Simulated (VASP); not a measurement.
# HoBi: structure and properties in VASP, part 9 of 11

Aim: relax HoBi with LDA + U, compute its properties on that cell and hold them against experiment. A warning ahead: between some runs the electronic state changes, as is said there, so values from before and after such a change belong to different solutions. The start is a cell from a database of measured crystal structures.

VASP 6.6.1, plane waves and PAW; the level of theory is named at each step.

Still holding for the runs below: DFT+U on an f shell has many metastable occupations, and no search among them was made; in a cell of high symmetry a shell can also be held partly filled, which no real ion shows.

Still holding for the runs below: The magnetic order is the lowest of the few collinear ones that converged above; longer or canted patterns were not tried. With U or an open f shell each start may have settled in an orbital state of its own, so the order itself isn't shown. Experiment finds antiferromagnetic order in this phase (a transition is listed at 5.7 K, arxiv:1309.1113), so this ferromagnetic run describes another state. The k-mesh is coarse for a metal.

So far, moment of the cell, from the last line of the log (μB): step 2 (magnetic start: ferromagnetic) 3.69; step 7 (relaxing cell and atoms (LDA + U)) 3.73; step 8 (density, ELF and potential (LDA + U)) 3.72; step 9 (bands along the symmetry lines (LDA + U)) 3.73; step 10 (total and projected DOS (LDA + U)) 3.97. The relaxed cell has a = 6.235 Å (conventional setting).

## (11) Independent-particle dielectric function (LDA + U)

Level of this step: LDA, DFT+U (Ho f 5 eV), spin-polarised from a ferromagnetic start; plane waves and PAW (Ho, Bi_d) (VASP).

LOPTICS sums transitions from filled to empty bands.

Input file INCAR:

```
SYSTEM = HoBi
PREC = Accurate
ENCUT = 450
EDIFF = 1E-06
NELM = 150
ISMEAR = 1
SIGMA = 0.2
LREAL = .FALSE.
ALGO = Normal
GGA = CA
NBANDS = 34
ISPIN = 2
MAGMOM = 3.636 0.009
LDAU = .TRUE.
LDAUTYPE = 2
LDAUL = 3 -1
LDAUU = 5 0
LDAUJ = 0 0
LDAUPRINT = 1
LASPH = .TRUE.
LMAXMIX = 6
AMIX = 0.2
BMIX = 1E-04
AMIX_MAG = 0.8
BMIX_MAG = 1E-04
LORBIT = 11
LWAVE = .FALSE.
LCHARG = .FALSE.
KPAR = 4
LOPTICS = .TRUE.
NEDOS = 1500
CSHIFT = 0.1
```

Input file POSCAR:

```
HoBi
1.0
    0.0000000000      3.1174745132      3.1174745132
    3.1174745132      0.0000000000      3.1174745132
    3.1174745132      3.1174745132      0.0000000000
Ho Bi
1 1
Direct
    0.0000000000      0.0000000000      0.0000000000
    0.5000000000      0.5000000000      0.5000000000
```

Input file KPOINTS:

```
Automatic mesh
0
Gamma
8 8 8
0 0 0
```

PAW data sets: Ho and Bi_d (PBE family, release 64).

The run is started by

```sh
> mpirun -np 4 vasp_std
```

Output:

```text
[... set-up lines as in an earlier step ...]
 entering main loop
       N       E                     dE             d eps       ncg     rms          rms(c)
DAV:   1     0.282193586195E+03    0.28219E+03   -0.12867E+04  5860   0.470E+03
DAV:   2     0.340439084705E+02   -0.24815E+03   -0.23032E+03  5048   0.612E+02
DAV:   3    -0.260175241696E+01   -0.36646E+02   -0.35529E+02  4548   0.126E+02
DAV:   4    -0.675660447342E+01   -0.41549E+01   -0.40721E+01  6982   0.378E+01
DAV:   5    -0.730267272438E+01   -0.54607E+00   -0.53989E+00  6972   0.130E+01    0.293E+01
DAV:   6    -0.821545532922E+01   -0.91278E+00   -0.13879E+00  6242   0.395E+01    0.208E+01
DAV:   7    -0.895618333215E+01   -0.74073E+00   -0.27817E+00  5892   0.231E+01    0.215E+01
DAV:   8    -0.108967855688E+02   -0.19406E+01   -0.13537E+00  6124   0.315E+01    0.135E+01
DAV:   9    -0.108050299012E+02    0.91756E-01   -0.82089E-01  6166   0.279E+01    0.195E+01
DAV:  10    -0.108790866303E+02   -0.74057E-01   -0.20215E-01  6216   0.311E+00    0.238E+01
DAV:  11    -0.110117488015E+02   -0.13266E+00   -0.13225E-01  6018   0.670E+00    0.201E+01
DAV:  12    -0.112814313263E+02   -0.26968E+00   -0.23908E-02  6098   0.581E+00    0.156E+01
DAV:  13    -0.114100640172E+02   -0.12863E+00   -0.12275E-01  6086   0.417E+00    0.124E+01
DAV:  14    -0.118052807179E+02   -0.39522E+00   -0.13976E-01  5934   0.276E+00    0.127E+01
DAV:  15    -0.119219346409E+02   -0.11665E+00   -0.87434E-02  5644   0.586E+00    0.164E+01
DAV:  16    -0.116275635847E+02    0.29437E+00   -0.26577E-01  5382   0.978E+00    0.112E+01
DAV:  17    -0.115770911667E+02    0.50472E-01   -0.27516E-01  5750   0.104E+01    0.691E+00
DAV:  18    -0.114432293029E+02    0.13386E+00   -0.62915E-01  6488   0.175E+01    0.771E+00
DAV:  19    -0.114728263460E+02   -0.29597E-01   -0.94644E-02  6398   0.551E+00    0.724E+00
DAV:  20    -0.115176034778E+02   -0.44777E-01   -0.12077E-01  5896   0.103E+01    0.423E+00
DAV:  21    -0.115322674273E+02   -0.14664E-01   -0.22280E-01  6106   0.126E+01    0.197E+00
DAV:  22    -0.115314490206E+02    0.81841E-03   -0.24433E-01  5396   0.124E+01    0.204E+00
DAV:  23    -0.115420033019E+02   -0.10554E-01   -0.16336E-02  5826   0.319E+00    0.197E+00
DAV:  24    -0.115361037632E+02    0.58995E-02   -0.54588E-02  5660   0.714E+00    0.105E+00
DAV:  25    -0.115368881660E+02   -0.78440E-03   -0.98007E-03  6190   0.830E-01    0.512E-01
DAV:  26    -0.115367044366E+02    0.18373E-03   -0.17802E-03  6408   0.109E+00    0.214E-01
DAV:  27    -0.115370439119E+02   -0.33948E-03   -0.43329E-04  6536   0.186E-01    0.169E-01
DAV:  28    -0.115369794223E+02    0.64490E-04   -0.96180E-05  6748   0.196E-01    0.243E-01
DAV:  29    -0.115372004224E+02   -0.22100E-03   -0.10299E-04  5314   0.224E-01    0.120E-01
DAV:  30    -0.115373040495E+02   -0.10363E-03   -0.16868E-04  5898   0.332E-01    0.188E-01
DAV:  31    -0.115373153674E+02   -0.11318E-04   -0.54537E-05  6446   0.742E-02    0.178E-01
DAV:  32    -0.115373212717E+02   -0.59043E-05   -0.46080E-06  5800   0.280E-02    0.186E-01
DAV:  33    -0.115373108624E+02    0.10409E-04   -0.37824E-06  4634   0.559E-02    0.174E-01
DAV:  34    -0.115373204618E+02   -0.95994E-05   -0.86260E-07  2454   0.230E-02    0.158E-01
DAV:  35    -0.115373316860E+02   -0.11224E-04   -0.60641E-06  4706   0.747E-02    0.140E-01
DAV:  36    -0.115373445624E+02   -0.12876E-04   -0.80009E-06  6020   0.656E-02    0.142E-01
DAV:  37    -0.115373614039E+02   -0.16841E-04   -0.21389E-05  5794   0.130E-01    0.186E-01
DAV:  38    -0.115373674599E+02   -0.60561E-05   -0.73061E-06  6552   0.192E-02    0.133E-01
DAV:  39    -0.115373841469E+02   -0.16687E-04   -0.10442E-05  5460   0.865E-02    0.134E-01
DAV:  40    -0.115373988858E+02   -0.14739E-04   -0.11812E-05  6748   0.647E-02    0.844E-02
DAV:  41    -0.115374098654E+02   -0.10980E-04   -0.18446E-05  5796   0.112E-01    0.111E-01
DAV:  42    -0.115374116998E+02   -0.18345E-05   -0.10895E-05  7062   0.540E-02    0.410E-02
DAV:  43    -0.115374131332E+02   -0.14333E-05   -0.84453E-06  5618   0.775E-02    0.489E-02
DAV:  44    -0.115374132482E+02   -0.11499E-06   -0.24312E-06  4664   0.753E-03
   1 F= -.11537413E+02 E0= -.11530220E+02  d E =-.215800E-01  mag=     3.7721
 optical routines
 imaginary and real dielectric function
 recalculating local potential from charge density
 direction            1
 direction            2
 direction            3
```

It took 40 s on 4 MPI ranks of Intel Xeon 6975P-C (Granite Rapids), shared host; peak memory 1.3 GiB.

OUTCAR, selected parts (step 11):

```text
   NELECT =      36.0000    total number of electrons

atom =   1  type =  1  l = 3

 onsite density matrix

spin component  1

  0.9916 -0.0000 -0.0007 -0.0000 -0.0000 -0.0000  0.0000
 -0.0000  0.9924  0.0000  0.0000 -0.0000 -0.0000 -0.0000
 -0.0007  0.0000  0.9919  0.0000  0.0000  0.0000 -0.0000
 -0.0000  0.0000  0.0000  0.9911  0.0000  0.0000 -0.0000
 -0.0000 -0.0000  0.0000  0.0000  0.9919  0.0000  0.0007
 -0.0000 -0.0000  0.0000  0.0000  0.0000  0.9925  0.0000
  0.0000 -0.0000 -0.0000 -0.0000  0.0007  0.0000  0.9916

spin component  2

  0.6175  0.0000  0.4755 -0.0000  0.0000 -0.0000  0.0000
  0.0000  0.2803 -0.0000 -0.0000  0.0000 -0.0000 -0.0000
  0.4755 -0.0000  0.3719  0.0000 -0.0000 -0.0000  0.0000
 -0.0000 -0.0000  0.0000  0.9858  0.0000  0.0000  0.0000
  0.0000  0.0000 -0.0000  0.0000  0.3719 -0.0000 -0.4755
 -0.0000 -0.0000 -0.0000  0.0000 -0.0000  0.0036  0.0000
  0.0000 -0.0000  0.0000  0.0000 -0.4755  0.0000  0.6175

 occupancies and eigenvectors

  o =  0.0036  v =  0.0000  0.0000  0.0000  0.0000  0.0000  0.0000  0.0000 -0.6124 -0.0000  0.7906 -0.0000  0.0005 -0.0000  0.0004      0.0000  0.0000  0.0000  0.0000  0.0000  0.0000  0.0000  0.0000  0.0000  0.0000  0.0000  0.0000  0.0000  0.0000
  o =  0.0036  v =  0.0000  0.0000  0.0000  0.0000  0.0000  0.0000  0.0000  0.0004  0.0000 -0.0005 -0.0000  0.7906 -0.0013  0.6124      0.0000  0.0000  0.0000  0.0000  0.0000  0.0000  0.0000  0.0000  0.0000  0.0000  0.0000  0.0000  0.0000  0.0000
  o =  0.0036  v =  0.0000  0.0000  0.0000  0.0000  0.0000  0.0000  0.0000  0.0000  0.0000 -0.0000  0.0000 -0.0010 -1.0000 -0.0008      0.0000  0.0000  0.0000  0.0000  0.0000  0.0000  0.0000  0.0000  0.0000  0.0000  0.0000  0.0000  0.0000  0.0000
  o =  0.2803  v =  0.0000  0.0000  0.0000  0.0000  0.0000  0.0000  0.0000  0.0000 -1.0000 -0.0000  0.0000  0.0000 -0.0000 -0.0000      0.0000  0.0000  0.0000  0.0000  0.0000  0.0000  0.0000  0.0000  0.0000  0.0000  0.0000  0.0000  0.0000  0.0000
  o =  0.9858  v =  0.0000  0.0000  0.0000  0.0000  0.0000  0.0000  0.0000  0.7906  0.0000  0.6124  0.0000  0.0000 -0.0000  0.0000      0.0000  0.0000  0.0000  0.0000  0.0000  0.0000  0.0000  0.0000  0.0000  0.0000  0.0000  0.0000  0.0000  0.0000
  o =  0.9858  v =  0.0000  0.0000  0.0000  0.0000  0.0000  0.0000  0.0000  0.0000 -0.0000  0.0000  0.0004 -0.6124 -0.0000  0.7906      0.0000  0.0000  0.0000  0.0000  0.0000  0.0000  0.0000  0.0000  0.0000  0.0000  0.0000  0.0000  0.0000  0.0000
  o =  0.9858  v =  0.0000  0.0000  0.0000  0.0000  0.0000  0.0000  0.0000 -0.0000  0.0000  0.0000  1.0000  0.0002  0.0000 -0.0003      0.0000  0.0000  0.0000  0.0000  0.0000  0.0000  0.0000  0.0000  0.0000  0.0000  0.0000  0.0000  0.0000  0.0000
  o =  0.9911  v =  0.7906 -0.0000  0.6124 -0.0000  0.0001  0.0000 -0.0001  0.0000  0.0000  0.0000  0.0000  0.0000  0.0000  0.0000      0.0000  0.0000  0.0000  0.0000  0.0000  0.0000  0.0000  0.0000  0.0000  0.0000  0.0000  0.0000  0.0000  0.0000
  o =  0.9911  v = -0.0001 -0.0000 -0.0001 -0.0011  0.6124 -0.0000 -0.7906  0.0000  0.0000  0.0000  0.0000  0.0000  0.0000  0.0000      0.0000  0.0000  0.0000  0.0000  0.0000  0.0000  0.0000  0.0000  0.0000  0.0000  0.0000  0.0000  0.0000  0.0000
  o =  0.9911  v = -0.0000  0.0000 -0.0000 -1.0000 -0.0007  0.0000  0.0009  0.0000  0.0000  0.0000  0.0000  0.0000  0.0000  0.0000      0.0000  0.0000  0.0000  0.0000  0.0000  0.0000  0.0000  0.0000  0.0000  0.0000  0.0000  0.0000  0.0000  0.0000
  o =  0.9924  v =  0.0000  1.0000 -0.0000  0.0000 -0.0000  0.0000 -0.0000  0.0000  0.0000  0.0000  0.0000  0.0000  0.0000  0.0000      0.0000  0.0000  0.0000  0.0000  0.0000  0.0000  0.0000  0.0000  0.0000  0.0000  0.0000  0.0000  0.0000  0.0000
  o =  0.9925  v = -0.6124  0.0000  0.7906  0.0000  0.0001 -0.0000  0.0000  0.0000  0.0000  0.0000  0.0000  0.0000  0.0000  0.0000      0.0000  0.0000  0.0000  0.0000  0.0000  0.0000  0.0000  0.0000  0.0000  0.0000  0.0000  0.0000  0.0000  0.0000
  o =  0.9925  v = -0.0000 -0.0000  0.0001 -0.0000 -0.7903 -0.0267 -0.6122  0.0000  0.0000  0.0000  0.0000  0.0000  0.0000  0.0000      0.0000  0.0000  0.0000  0.0000  0.0000  0.0000  0.0000  0.0000  0.0000  0.0000  0.0000  0.0000  0.0000  0.0000
  o =  0.9925  v = -0.0000 -0.0000  0.0000  0.0000 -0.0211  0.9996 -0.0164  0.0000  0.0000  0.0000  0.0000  0.0000  0.0000  0.0000      0.0000  0.0000  0.0000  0.0000  0.0000  0.0000  0.0000  0.0000  0.0000  0.0000  0.0000  0.0000  0.0000  0.0000

 E-fermi :   4.3968

 spin component 1
 k-point     1 :       0.0000    0.0000    0.0000
  band No.  band energies     occupation
    ...
     13      -1.7596      1.00000
     14      -1.7596      1.00000
     15      -0.8478      1.00000
     16      -0.8478      1.00000
     17      -0.8478      1.00000
     18       5.9106     -0.00000
     19       5.9106     -0.00000
     20       5.9106     -0.00000
     21       6.1629     -0.00000
     22       6.1629     -0.00000
    ...

 k-point     2 :       0.1250    0.0000    0.0000
  band No.  band energies     occupation
    ...
     14      -1.7593      1.00000
     15      -0.8471      1.00000
     16      -0.8419      1.00000
     17      -0.8419      1.00000
     18       4.1715      1.03375
     19       4.9821     -0.00014
     20       4.9821     -0.00014
     21       6.4406     -0.00000
     22       6.4552     -0.00000
     23       6.4552     -0.00000
    ...

  Total       -0.2295826     -0.2295826     -0.2295826      0.0000000     -0.0000000      0.0000000
  in kB       -6.0703100     -6.0703100     -6.0703100      0.0000000     -0.0000000      0.0000000
  external PRESSURE =      -6.0703100 kB  Pullay stress =       0.0000000 kB

 POSITION                                       TOTAL-FORCE (eV/Angst)
 -----------------------------------------------------------------------------------
      0.00000      0.00000      0.00000        -0.000000      0.000000      0.000000
      3.11747      3.11747      3.11747         0.000000     -0.000000     -0.000000
 -----------------------------------------------------------------------------------
    total drift:                                0.000000     -0.000000     -0.000000

  FREE ENERGIE OF THE ION-ELECTRON SYSTEM (eV)
  ---------------------------------------------------
  free  energy   TOTEN  =       -11.5374132482 eV

  energy  without entropy=      -11.5158332482  energy(sigma->0) =      -11.53021991

 plasma frequency squared (from intraband transitions) (eV^2)
  --------------------------------------------------------------------------------------
      11.706      -0.000      -0.000
      -0.000      11.706      -0.000
       0.000      -0.000      11.706

 magnetization (x)
# of ion       s       p       d       f       tot
--------------------------------------------------
    1        0.003  -0.026   0.025   3.693   3.695
    2       -0.002   0.002   0.000   0.000   0.001
--------------------------------------------------
tot          0.001  -0.024   0.026   3.693   3.695

[... 8 parts as in an earlier step ...]

[... 14 further parts left out ...]
```

These are independent-particle spectra without excitons or local fields. Fine structure and low peaks depend on the mesh and on CSHIFT. The intraband (Drude) part is not in this spectrum.

This step gave:

- SCF cycles: 44
- free energy (TOTEN): -11.54 eV
- energy at zero smearing: -11.53 eV
- Fermi energy: 4.397 eV
- pressure: -0.6070 GPa
- moment of the cell, from the last line of the log: 3.772 μB

Spin moment in the PAW sphere by atom:

```tsv
atom	spin moment in the PAW sphere (μB)
Ho1	3.69
Bi2	0.00
```

The imaginary dielectric function, xx has structure finer than the step of the table below, so its rows give means over 1 eV, whole bins alone (the curve runs from 0 to 25.0 eV). Peaks (eV: height): 0.2: 85.4, 1.3: 28.7.

The imaginary dielectric function, xx by photon energy; means over each step:

photon energy (eV), imaginary dielectric function, xx and a bar:
```
        1       25.6 ##############################
        2        9.4 ###########
        3       11.0 #############
        4       12.3 ##############
        5        8.5 ##########
        6        7.5 #########
        7        4.4 #####
        8        2.3 ###
        9        1.1 #
       10        1.1 #
       11        1.0 #
       12        0.8 #
       13        0.7 #
       14        0.7 #
       15        0.4 
       16        0.2 
       17        0.2 
       18        0.1 
       19        0.1 
       20        0.1 
       21        0.1 
       22        0.1 
       23        0.2 
       24        0.4
```

The real dielectric function, xx by photon energy:

```tsv
photon energy (eV)	real dielectric function, xx
0	145
1	10.4
2	4.47
3	5.03
4	3.50
5	-2.11
6	-1.76
7	-5.42
8	-2.61
9	-1.53
10	-0.806
11	-0.498
12	-0.452
13	0.00745
14	-0.277
15	-0.0318
16	0.179
17	0.369
18	0.502
19	0.626
20	0.797
21	0.978
22	1.13
23	1.36
24	1.59
```

This run seems to have found another electronic state than the one before it at this level: the energy moves by +199 meV an atom and the largest moment from 3.88 to 3.69 μB. Its forces, stress and levels belong to that state.

(Continued in part 10 of 11.)

[Lines on the potential files, build, host, timing and source positions are cut from VASP's logs without a mark.]

[Logs are printed without paths, hosts, clocks, repeated set-up lines and the standing remarks that a program may print on its own settings, such as how far it seeks lower states.]

[Hosts, paths, dates, database ids (printed as entryN), source tags and the programs' standing remarks are cut or masked in the printed files.]

[In band tables of VASP the shares of atoms and orbitals are scaled to a sum of 1 inside the atoms' spheres.]
